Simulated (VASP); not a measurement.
Crystal: TiSn.

```xyz
2
Lattice="2.8008 0.0000 0.0000 -1.4004 2.4256 0.0000 0.0000 0.0000 4.4276" Properties=species:S:1:pos:R:3 pbc="T T T"
Sn    0.0000    1.6171    1.1069
Ti    1.4004    0.8085    3.3207
```

The cell comes from a database or a generator and needn't be the stable form of this composition.

- Program: VASP 6.6.1
- Task: relaxation of cell and atoms
- Functional: PBEsol
- Potentials or basis: VASP PAW PBE potentials, recommended
- Cutoff: 200 eV
- k mesh: 13 × 13 × 8
- Occupations: gaussian, width 0.1 eV
- Spin: no spin polarisation

At the start: pressure 5.5 GPa; volume 15.04 Å³/atom.

Task: How do energy, volume and symmetry change on relaxing?

Result: After 7 steps the energy has fallen by 15.0 meV/atom and the volume is 15.19 Å³/atom (+1.0 %); space group P-6m2 (No. 187).

The path:
```tsv
step	energy change (eV)	largest force (eV/Å)	pressure (GPa)	volume (Å³)
1	0.0000	0.0000	5.46	30.08
2	0.2452	0.0000	-31.37	32.32
3	-0.0251	0.0000	-3.70	30.63
4	-0.0252	0.0000	-3.17	30.60
5	0.0032	0.0000	8.66	29.83
6	-0.0299	0.0000	-0.02	30.39
7	-0.0300	0.0000	0.06	30.39
```

Final structure:
```xyz
2
Lattice="2.8339 0.0000 0.0000 -1.4170 2.4543 0.0000 0.0000 0.0000 4.3691" Properties=species:S:1:pos:R:3 pbc="T T T"
Sn    0.0000    1.6362    1.0923
Ti    1.4170    0.8181    3.2769
```

Caveat: the PAW data sets were made with another functional, which shifts forces and pressure a little.

Timing: the PBEsol cell relaxation behind this (2 atoms in its input) took 41 s (wall time) on one MPI rank of Intel Xeon 6975P-C (Granite Rapids). Launch command: `mpirun -np 1 vasp_std > vasp.out`. The host was shared with other jobs.

A closer look at the VASP input:

A setting needs another look in the VASP run above. ENCUT = 200 eV lies below the default cutoff (ENMAX) of the Ti_sv potential. An incomplete basis shows most in the stress, where it acts as a false pressure (Pulay stress), and so also in a relaxed cell. The usual choice for stresses is about 1.3 times the largest ENMAX.

So the calculation was run again with this line in the INCAR, all else as before:

```
ENCUT = 360
```

|  | first run | second run |
| --- | --- | --- |
| relaxed volume per atom (Å³) | 15.19 | 19.18 |
| relaxed length of the first cell vector (Å) | 2.834 | 3.122 |
| relaxed length of the third cell vector (Å) | 4.369 | 4.545 |

With the change the relaxed volume per atom grows by 3.99 Å³ (26 %). As far as this setting goes, the second run's values are the better ones. But the second run ends far from its input cell, whose plane waves it kept, so it should be relaxed again from there. The other settings and the input cell are as before, and weren't tested.

Both runs used VASP 6.6.1, the later one in a build with local bug fixes that don't change this comparison. The second took 104 s on one core of an Intel Xeon 6975P-C, on a shared host.
